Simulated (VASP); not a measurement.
Input of a VASP 6.6.1 run:

File INCAR:

```
SYSTEM = Si3Ge
ALGO = Normal
EDIFF = 1E-7
EDIFFG = -0.01
ENCUT = 600
GGA = PE
IBRION = 2
ISIF = 3
ISMEAR = 0
LASPH = .TRUE.
LCHARG = .FALSE.
LREAL = .FALSE.
LWAVE = .FALSE.
NELM = 80
NSW = 100
PREC = Accurate
SIGMA = 0.1
```

The input KPOINTS:

```
k-points
0
G
  12 12 12
  0 0 0
```

POSCAR

```
Si3Ge
1.0
    0.0000000000      3.1853913444      3.1853913444
    3.1853913444      0.0000000000      3.1853913444
    3.1853913444      3.1853913444      0.0000000000
Si Ge
3 1
Direct
    0.7500000000      0.7500000000      0.7500000000
    0.2500000000      0.2500000000      0.2500000000
    0.5000000000      0.5000000000      0.5000000000
    0.0000000000      0.0000000000      0.0000000000
```

Potentials or basis: VASP PAW PBE potentials, release 64 (Si, Ge_d).

Run with:

```bash
$ cat potpaw_PBE.64/Si/POTCAR potpaw_PBE.64/Ge_d/POTCAR > POTCAR
$ mpirun -np 1 vasp_std > vasp.out
```

What does it give for the relaxed cell?

a = 4.481 Å, b = 4.481 Å, c = 4.481 Å, α = 60.00°, β = 60.00°, γ = 60.00°.

Predict the space group after relaxing (to 0.05 Å).

Fm-3m (No. 225).

The path:
```tsv
step	energy change (eV)	largest force (eV/Å)	pressure (GPa)	volume (Å³)
1	0.0000	0.0000	-1.28	64.64
2	-0.0040	0.0000	0.24	63.44
3	-0.0042	0.0000	0.02	63.62
```

Run time: the PBE cell relaxation behind this (4 atoms in its input) took 68 s of wall time on one MPI rank of Intel Xeon 6975P-C (Granite Rapids). The host was shared with other jobs, which can slow a run.

Checking the settings:

There is a warning in the output of the VASP run above:

```
Your highest band is occupied at some k-points! Unless you are
performing a calculation for an insulator or semiconductor, without
unoccupied bands, you have included TOO FEW BANDS!! Please increase
the parameter NBANDS in file INCAR to ensure that the highest band
is unoccupied at all k-points. It is always recommended to include
a few unoccupied bands to accelerate the convergence of
molecular-dynamics runs (even for insulators or semiconductors),
since the presence of unoccupied bands improves wavefunction
prediction and helps to suppress 'band-crossings'.
```

With 17 bands the highest one wasn't always empty. A run without an empty band can't tell whether further states should be occupied, and if they should, its results are off.

The run was repeated with this line in the INCAR, and nothing else changed:

```
NBANDS = 24
```

The warning no longer appears.

|  | first run | second run |
| --- | --- | --- |
| relaxed volume per atom (Å³) | 15.91 | 15.91 |
| relaxed length of the first cell vector (Å) | 4.481 | 4.481 |

Here the values hardly move, which could only be known by checking.

Both runs used VASP 6.6.1, the later one in a build with local bug fixes. The second took 147 s on one core of an Intel Xeon 6975P-C, on a shared host.
